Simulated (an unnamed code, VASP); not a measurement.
# Cross-check of Ga2S3 between VASP and the unnamed code, part 2 of 2

One calculation is typed for both programs; each brings its own data sets. How far apart do they land? The cell is taken from a series of runs on this material, whose earlier steps may have relaxed, scaled, displaced or heated it; both programs get it as it stands.

VASP 6.6.1 and the unnamed code.

So far: The structure; VASP: G0W0 gap, LDA.

### 3. The unnamed code: G0W0 gap, LDA

Level of this step: the unnamed code beside VASP: G0W0 on Kohn-Sham DFT, plane waves, LDA (unnamed code).

The unnamed code runs on its PAW soft_1 files.

The same cell, functional (in two slightly different forms) and mesh now go to the unnamed code, which takes its cutoff from its data sets.

File input.yaml:

```yaml
crystal:
  lattice:
    - [5.5535, -3.1975, 0.0]
    - [5.5535, 3.1975, 0.0]
    - [-3.6339226554, 0.0, 6.2477126519]
  atoms:
    - { symbol: Ga, position: [0.6377851262, 0.4469014267, 0.1277088642] }
    - { symbol: Ga, position: [0.4469014267, 0.6377851262, 0.6277088642] }
    - { symbol: Ga, position: [0.2686313705, 0.1357323591, 0.1157070365] }
    - { symbol: Ga, position: [0.1357323591, 0.2686313705, 0.6157070365] }
    - { symbol: S, position: [0.9119163865, 0.0853808452, 0.9933970419] }
    - { symbol: S, position: [0.0853808452, 0.9119163865, 0.4933970419] }
    - { symbol: S, position: [0.426114001, 0.2461876532, 0.4925691787] }
    - { symbol: S, position: [0.2461876532, 0.426114001, 0.9925691787] }
    - { symbol: S, position: [0.5844663433, 0.7554644884, 0.0034278786] }
    - { symbol: S, position: [0.7554644884, 0.5844663433, 0.5034278786] }
kpoints:
  mp_grid: { grid: [2, 2, 2] }
hamiltonian:
  xc: lda
  pseudopotentials: { kind: paw, paw: { folder: soft_1 }, xc_functional: pbe }
scf:
  occupations: { method: fixed }
gw:
  n_empty_bands: 802
  ecut_chi: 140
  qp_bands: [v3, c3]
  qp_kpoints: band_edges
  screening: { model: contour_deformation }
```

The run is started by

```console
$ dft run input.yaml --threads 4 --pin off --max-ram 138240MiB --backend cuda --events-out ev --progress --plain --runs-dir out --devices 1 --max-vram 26GiB
```

Numbers of over 12 decimals in the logs are rounded to 6 here.

Log:

```text
GPUs: using 1 of 1 available (devices: 1).
Engine: dft, x86_64-unknown-linux-gnu
Pseudopotentials: kind: paw
Pseudopotential: Ga, paw, valence charge 13, recommended cutoff 420 eV (normal), soft_1/Ga.paw
Pseudopotential: S, paw, valence charge 6, recommended cutoff 420 eV (normal), soft_1/S.paw
Functional definition: SPW92
  exchange = slater_x
  correlation = pw_c
concurrent solve slots: 3 of 4 are kept, ahead of what memory takes: no pass of the eigensolver takes more rounds on 3
device memory: the entry about to start is reckoned to put 4.0 GiB on a device that reports 57.4 GiB free (of which the cap on the GPU budget leaves the run 26.0 GiB)
GPU FFT provider: cuFFT
GPU libraries: cuBLAS 13.8.2, cuFFT 12.4.0, cuSOLVER 12.3.4
Crystal: 10 atoms, lattice volume = 221.885 Å³
Basis set: ecut = 420 eV, 4349 PW (Γ)
Bands: 54, of which v1, the nominal top of the filled ones, is band 44 counted from 1 (43 counted from 0)
Symmetry: 2 space group operations
Space group: Cc (ITA 9), of the structure as read, at distance tolerance 6.1e-5 Å
k-points: 6 of 8
Non-local potential: Ga, projectors of the file, l = 0: 2, l = 1: 2, l = 2: 3, l = 3: 1
Non-local potential: S, projectors of the file, l = 0: 2, l = 1: 2, l = 2: 1
PAW form: soft (Blöchl's): semilocal exchange-correlation on the pseudo side does not see the compensation charge
PAW frozen core: Ga, regenerated for the run's functional, and the local potential with it (the file was generated under x = pbe(κ = 0.804, μ = 0.219515), c = pbe(β = 0.066725))
PAW frozen core: S, regenerated for the run's functional, and the local potential with it (the file was generated under x = pbe(κ = 0.804, μ = 0.219515), c = pbe(β = 0.066725))
PAW one-centre angular grid: Ga, 590 points (default); XC on 64 Gauss nodes
PAW one-centre angular grid: S, 110 points (default); XC on 64 Gauss nodes
Initial density: superposition of atomic densities (chi_scale 0.1, normalization cell, long waves kept (reshape's long-wave potential 0.05 eV rms))
Initial wavefunctions: pseudopotential atomic-orbital guess
GPU buffer pool allocated for 101250 grid points (all kernels)
GPU transforms: local potential and band sums: pruned to the plane-wave sphere, on 45×45×50
Functional: x = slater, c = lda
SCF iter   1: F=—  HF=-20052.715889 eV  |F-HF|=—  |Δ(HF+E_count)|=         —  Δρ=4.81e-2  dr2=3.46e0  ethr=3.10e-3  ⟨swp⟩=5.0  Hψ=1116  notcnv=0  defer=45
preconditioner: auto → Resta (q_TF=auto, 2.339 Å⁻¹)  ε∞=3.7  [insulator: Δε(μ)=1.876 eV  Ē_g=14.241 eV  n_scr=52 (ndim 8)  ℏωp=23.4 eV  f_vac=0.000  ε∞_Penn≈3.7]
SCF iter   2: F=—  HF=-20051.829564 eV  |F-HF|=—  |Δ(HF+E_count)|=   8.86e-1  Δρ=2.23e-2  dr2=8.10e-1  ethr=3.10e-3  ⟨swp⟩=3.3  Hψ=658  notcnv=0  defer=48
SCF iter   3: F=—  HF=-20051.544334 eV  |F-HF|=—  |Δ(HF+E_count)|=   2.85e-1  Δρ=5.88e-3  dr2=6.36e-2  ethr=9.20e-4  ⟨swp⟩=2.7  Hψ=561  notcnv=0  defer=48
SCF iter   4: F=—  HF=-20051.500279 eV  |F-HF|=—  |Δ(HF+E_count)|=   4.41e-2  Δρ=1.96e-3  dr2=9.07e-3  ethr=7.22e-5  ⟨swp⟩=2.8  Hψ=578  notcnv=0  defer=48
SCF iter   5: F=—  HF=-20051.501192 eV  |F-HF|=—  |Δ(HF+E_count)|=   9.13e-4  Δρ=7.19e-4  dr2=1.41e-3  ethr=1.03e-5  ⟨swp⟩=2.0  Hψ=568  notcnv=0  defer=48
SCF iter   6: F=—  HF=-20051.501281 eV  |F-HF|=—  |Δ(HF+E_count)|=   8.90e-5  Δρ=1.79e-4  dr2=9.59e-5  ethr=1.60e-6  ⟨swp⟩=3.0  Hψ=557  notcnv=0  defer=48
SCF iter   7: F=—  HF=-20051.501307 eV  |F-HF|=—  |Δ(HF+E_count)|=   2.54e-5  Δρ=7.06e-5  dr2=1.29e-5  ethr=1.09e-7  ⟨swp⟩=3.0  Hψ=614  notcnv=0  defer=45
SCF iter   8: F=—  HF=-20051.501306 eV  |F-HF|=—  |Δ(HF+E_count)|=   4.74e-7  Δρ=2.08e-5  dr2=1.19e-6  ethr=1.47e-8  ⟨swp⟩=2.0  Hψ=424  notcnv=0  defer=45
SCF iter   9: F=—  HF=-20051.501307 eV  |F-HF|=—  |Δ(HF+E_count)|=   5.98e-7  Δρ=6.88e-6  dr2=1.08e-7  ethr=1.36e-9  ⟨swp⟩=2.8  Hψ=563  notcnv=0  defer=45
SCF iter  10: F=-20051.501307 eV  HF=-20051.501307 eV  |F-HF|=3.80e-8  |Δ(HF+E_count)|=   8.20e-9  Δρ=3.12e-6  dr2=1.55e-8  ethr=1.14e-10  ⟨swp⟩=13.2  Hψ=1637  notcnv=0
SCF 1 converged in 10 iterations: F = -20051.501307 eV  dr2 = 1.55e-8
  greatest PAW one-centre occupation: 0.995 electrons in one spin orbital (limit 2), on the Ga atom at site 0 (counted from 0), in its partial waves of l = 2
concurrent solve slots: 3 of 4 are kept, ahead of what memory takes: no pass of the eigensolver takes more rounds on 3
device memory: the entry about to start is reckoned to put 5.1 GiB on a device that reports 57.3 GiB free (of which the cap on the GPU budget leaves the run 26.0 GiB)
NSCF: frozen V_eff on 6 k-points
the band table was solved once the SCF had ended and its energy, with any forces and stress, was formed, with the checks that follow a solve (1468 applications of the Hamiltonian). They found nothing against the state; the energy, forces and stress were not computed again (output.eigenvalues in the input reference)
concurrent solve slots: 3 of 4 are kept, ahead of what memory takes: no pass of the eigensolver takes more rounds on 3
device memory: the entry about to start is reckoned to put 7.1 GiB on a device that reports 57.4 GiB free (of which the cap on the GPU budget leaves the run 26.0 GiB)
NSCF: frozen V_eff on 6 k-points
G₀W₀ screening: q 1/6
[... further progress lines ...]
device memory: the entry about to start is reckoned to put 1.2 GiB on a device that reports 57.2 GiB free (of which the cap on the GPU budget leaves the run 26.0 GiB)
NSCF: frozen V_eff on 1 k-points
device memory: the entry about to start is reckoned to put 1.2 GiB on a device that reports 57.2 GiB free (of which the cap on the GPU budget leaves the run 26.0 GiB)
NSCF: frozen V_eff on 1 k-points
device memory: the entry about to start is reckoned to put 1.2 GiB on a device that reports 57.2 GiB free (of which the cap on the GPU budget leaves the run 26.0 GiB)
NSCF: frozen V_eff on 1 k-points
SCF converged after 10 iterations
Free energy (F): -20051.501307 eV
Harris-Foulkes:  -20051.501307 eV  (|F-HF|=3.80e-8)
Internal energy: -20051.501307 eV  (E = F + TS)
E sigma→0 (E₀):  -20051.501307 eV
Fermi energy:    4.942642 eV
--- Per-component energies (eV) ---
  E_band       = -414.000718
  E_kinetic    = 1079.853508
  E_local      = -8195.676073  (includes V_loc(G=0)·N_el)
  E_nonlocal   = -146.232566
  E_hartree    = 4641.380588
  E_xc         = -776.957166
  E_vxc        = -717.804402  (∫ρ·V_xc dr)
  E_paw        = -11132.124997  (= ΣΔE_a)
  E_vpaw       = -1716.904045  (= ΣTr[D̂ρ^β])
  E_aug_tail   = -0.000866  (compensation charges beyond the density's cutoff)
  E_ewald      = -5529.576846
  E_core_change = 7.833111  (= ΣΔE_core)
  E_smearing   = -0.000000  (= −TS)
  E_closure    = -0.000000  (closes the sum)
  Σ components = -20051.501307   (vs F -20051.501307, Δ=0.00e0)
--- Band table (eV; the first three rows and the last of 6) ---
  k-point 0: bands = [... 40 lower, 4.1195, 4.3687, 4.5414, 4.9426, 6.4313, 7.4510, 7.7980, 7.9765, ... 6 higher]
  k-point 1: bands = [... 40 lower, 4.0402, 4.0402, 4.5065, 4.5065, 7.8584, 7.8584, 8.5407, 8.5407, ... 6 higher]
  k-point 2: bands = [... 40 lower, 3.6550, 3.7040, 3.8796, 4.8589, 7.1750, 7.2593, 7.8655, 8.4328, ... 6 higher]
  k-point 5: bands = [... 40 lower, 3.5858, 3.5858, 4.4353, 4.4353, 7.2603, 7.2603, 8.2110, 8.2110, ... 6 higher]
--- G₀W₀: contour deformation, 7 samples at zero and on the imaginary axis and 1 off it, 8 q-points, 802 empty bands' worth ---
  eigenvalues of the whole cell's RPA ε∞ on this k-mesh (on a slab, of 1 + 4πα/V) = 7.0000, 7.2698, 8.2164; static W/v taken at q = 0 is 0.133941
  gw.qp_kpoints: band_edges: 6 of 6 stored k-points solved, in 1 pass; an edge of the gap read off the rows below is read off those points alone
    ik  band        ε_KS         Σx   Σc(E_QP)       V_xc       Z   E_QP_lin       E_QP  E_QP is
     0    42      4.3687   -19.1515     2.1032   -16.4203  0.7369     3.7298     3.7408  root
     0    43      4.5414   -18.9823     2.2182   -16.1169  0.7336     3.8818     3.8943  root
     0    44      4.9426   -18.5489     2.2840   -15.6010  0.7290     4.2650     4.2788  root
     0    45      6.4313   -10.0675    -4.1193   -14.8070  0.7670     7.0609     7.0515  root
     0    46      7.4510    -9.4714    -4.2908   -14.4422  0.7655     8.1433     8.1310  root
     0    47      7.7980    -9.3756    -4.3541   -14.3797  0.7617     8.4597     8.4479  root
     1    42      4.0402   -19.0242     2.2541   -16.1213  0.7358     3.3793     3.3915  root
     1    43      4.5065   -18.5716     2.3549   -15.5432  0.7284     3.8184     3.8331  root
     1    44      4.5065   -18.5716     2.3549   -15.5432  0.7284     3.8184     3.8331  root
     1    45      7.8584    -9.9575    -4.4559   -15.1202  0.7591     8.5792     8.5651  root
     1    46      7.8584    -9.9575    -4.4559   -15.1202  0.7591     8.5792     8.5651  root
     1    47      8.5407    -6.6623    -4.2664   -11.4117  0.7730     9.0298     9.0237  root
     2    42      3.7040   -18.3988     2.3646   -15.3755  0.7305     3.0316     3.0453  root
     2    43      3.8796   -17.9232     2.5429   -14.6970  0.7197     3.1783     3.1963  root
     2    44      4.8589   -18.3329     2.3746   -15.2764  0.7266     4.1618     4.1770  root
     2    45      7.1750    -9.3877    -4.1579   -14.1574  0.7665     7.7963     7.7866  root
     2    46      7.2593    -9.2169    -4.1602   -13.9846  0.7677     7.8762     7.8667  root
     2    47      7.8655    -9.8160    -4.3402   -14.8227  0.7592     8.5443     8.5319  root
     3    42      3.9122   -18.4520     2.3333   -15.4576  0.7306     3.2375     3.2511  root
     3    43      4.1376   -17.8894     2.5212   -14.6820  0.7210     3.4334     3.4514  root
     3    44      4.3904   -17.9569     2.4369   -14.8364  0.7243     3.6904     3.7068  root
     3    45      7.4803    -9.2946    -4.1937   -14.1124  0.7650     8.1145     8.1043  root
     3    46      7.7219    -9.4035    -4.2811   -14.3411  0.7636     8.3901     8.3785  root
     3    47      8.2494    -9.9444    -4.5345   -15.1948  0.7550     8.9807     8.9654  root
[...]
4    46      7.7692    -9.8408    -4.4012   -14.9286  0.7595     8.4691     8.4559  root
     4    47      7.7849    -8.4468    -4.1788   -13.2253  0.7693     8.3940     8.3846  root
     5    42      3.5858   -18.3430     2.3483   -15.3450  0.7271     2.9218     2.9360  root
     5    43      4.4353   -18.2285     2.4310   -15.1133  0.7250     3.7351     3.7511  root
     5    44      4.4353   -18.2285     2.4310   -15.1133  0.7250     3.7351     3.7511  root
     5    45      7.2603    -9.3923    -4.1674   -14.1778  0.7666     7.8882     7.8783  root
     5    46      7.2603    -9.3923    -4.1674   -14.1778  0.7666     7.8882     7.8783  root
     5    47      8.2110    -9.3401    -4.4254   -14.4341  0.7595     8.8924     8.8795  root
```

Elapsed: 28 s, on 1 × NVIDIA H100 80GB HBM3 (shared by up to 3 runs) with 4 threads of AMD EPYC 7R13 (Zen 3), shared host; peak memory 2.3 GiB.

### 4. Differences

Known differences besides the potentials themselves: the two LDA forms differ slightly; fixed occupations in the unnamed code, narrow Gaussian smearing in VASP; the cutoff is 420 eV in the unnamed code and 430 eV in VASP; VASP's log shows a relativistic correction to its local exchange, the unnamed code's none; the unnamed code integrates over frequency by contour deformation, VASP on a grid of NOMEGA points; the unnamed code's G0W0 levels solve the quasiparticle equation, VASP's are linearised. Total energies have different zeros and are not compared.

Both answers:

```tsv
quantity	unnamed code	VASP	difference
G0W0 gap on the mesh (eV)	2.77	2.83	-0.06
Kohn-Sham gap under it (eV)	1.49	1.50	-0.01
```

### 5. Outcome

- difference in G0W0 gap on the mesh (G0W0 gap, LDA): -0.058 eV

What this shows: The difference in G0W0 gap on the mesh is -0.058 eV (G0W0 gap, LDA). How closely two codes agree says nothing of how well the functional describes the real material.

[Lines on the potential files, build, host, timing and source positions are cut from VASP's logs without a mark.]

[Logs are printed without paths, hosts, clocks, repeated set-up lines and the standing remarks that a program may print on its own settings, such as how far it seeks lower states.]

[Hosts, paths, dates, database ids (printed as entryN), source tags and the programs' standing remarks are cut or masked in the printed files.]
